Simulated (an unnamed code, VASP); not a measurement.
## MgO in VASP and in the unnamed code

Contents of INCAR:

```
SYSTEM = MgO
PREC     = Accurate       ! precision mode
ENCUT    = 600            ! plane-wave cutoff, eV
EDIFF    = 1E-6           ! SCF threshold, eV
ISMEAR   = 0              ! smearing method
SIGMA    = 0.05           ! smearing width, eV
LREAL    = .FALSE.        ! projectors in reciprocal space
LASPH    = .TRUE.         ! aspherical terms in the spheres
NELM     = 120            ! most SCF steps
ALGO     = Normal         ! electronic algorithm
ISIF     = 2              ! what is computed and relaxed
LWAVE    = .FALSE.        ! write WAVECAR
LCHARG   = .FALSE.        ! write CHGCAR
GGA      = CA             ! functional
NBANDS   = 15             ! bands
GGA_COMPAT= .FALSE.
```

The input KPOINTS:

```
Automatic mesh
0
G
  9 9 8
  0 0 0
```

Contents of POSCAR:

```
MgO
1.0
    2.8498802763      0.0000000000      0.0000000000
   -1.4249401382      2.4680687170      0.0000000000
    0.0000000000      0.0000000000      2.7600704000
Mg O
1 1
Direct
    0.0000000000      0.0000000000      0.0000000000
    0.3333333333      0.6666666667      0.5000000000
```

Input for the unnamed code:

```yaml
crystal:
  lattice:
    - [2.8498802763, 0.0, 0.0]
    - [-1.4249401382, 2.468068717, 0.0]
    - [0.0, 0.0, 2.7600704]
  atoms:
    - { symbol: Mg, position: [0.0, 0.0, 0.0] }
    - { symbol: O, position: [0.3333333333, 0.6666666667, 0.5] }
basis:
  ecutwfc: 420
kpoints:
  mp_grid: { grid: [9, 9, 8] }
hamiltonian:
  xc: lda
scf:
  occupations: { method: gaussian, width: 0.05 }
output:
  forces: true
  stress: true
  eigenvalues: true
```

Change from the starting cell: strain -0.030 along x and y, +0.030 along z, atoms carried along.

Alike in both runs: task single point; functional LDA; k mesh 9 × 9 × 8; occupations gaussian, width 0.05 eV; no spin polarisation.

|  | VASP | unnamed code |
| --- | --- | --- |
| version | VASP 6.6.1 | unnamed code |
| potentials or method | VASP PAW LDA potentials, release 64 (Mg_sv, O), cutoff 600 eV | scalar-relativistic, plane waves, PAW |
| valence electrons in the cell | 16 | 16 |

|  | VASP | unnamed code | unnamed code less VASP |
| --- | --- | --- | --- |
| gap on the k mesh at the Fermi level (eV) | 2.86 | 2.84 | -0.022 |
| least direct gap on the mesh (eV) | 3.27 | 3.25 | -0.023 |

LDA's correlation is that of Perdew and Zunger in VASP and of Perdew and Wang (1992) in the unnamed code.

Noted on VASP's run: the cutoff is short for stress, so the pressure is rough.

A second look at the settings:

There is a fault in the input of the VASP run above. ENCUT = 600 eV leaves little margin over the default cutoff (ENMAX) of the Mg_sv potential. An incomplete basis shows most in the stress, where it acts as a false pressure (Pulay stress), and so also in a relaxed cell. The usual choice for stresses is about 1.3 times the largest ENMAX.

So the calculation was run again with this line in the INCAR, and nothing else changed:

```
ENCUT = 650
```

|  | first run | second run |
| --- | --- | --- |
| pressure (GPa) | -6.29 | -6.62 |
| gap on the k mesh (eV) | 2.86 | 2.86 |

With the change the pressure falls by 0.33 GPa. As far as this setting goes, the second run's values are the better ones. The other settings and the input cell are as before, and weren't tested.

Both runs used VASP 6.6.1, the later one in a build with local bug fixes that don't change this comparison.

The VASP run was launched with:

```sh
cat potpaw_LDA.64/Mg_sv/POTCAR potpaw_LDA.64/O/POTCAR > POTCAR
mpirun -np 1 vasp_std > vasp.out
```
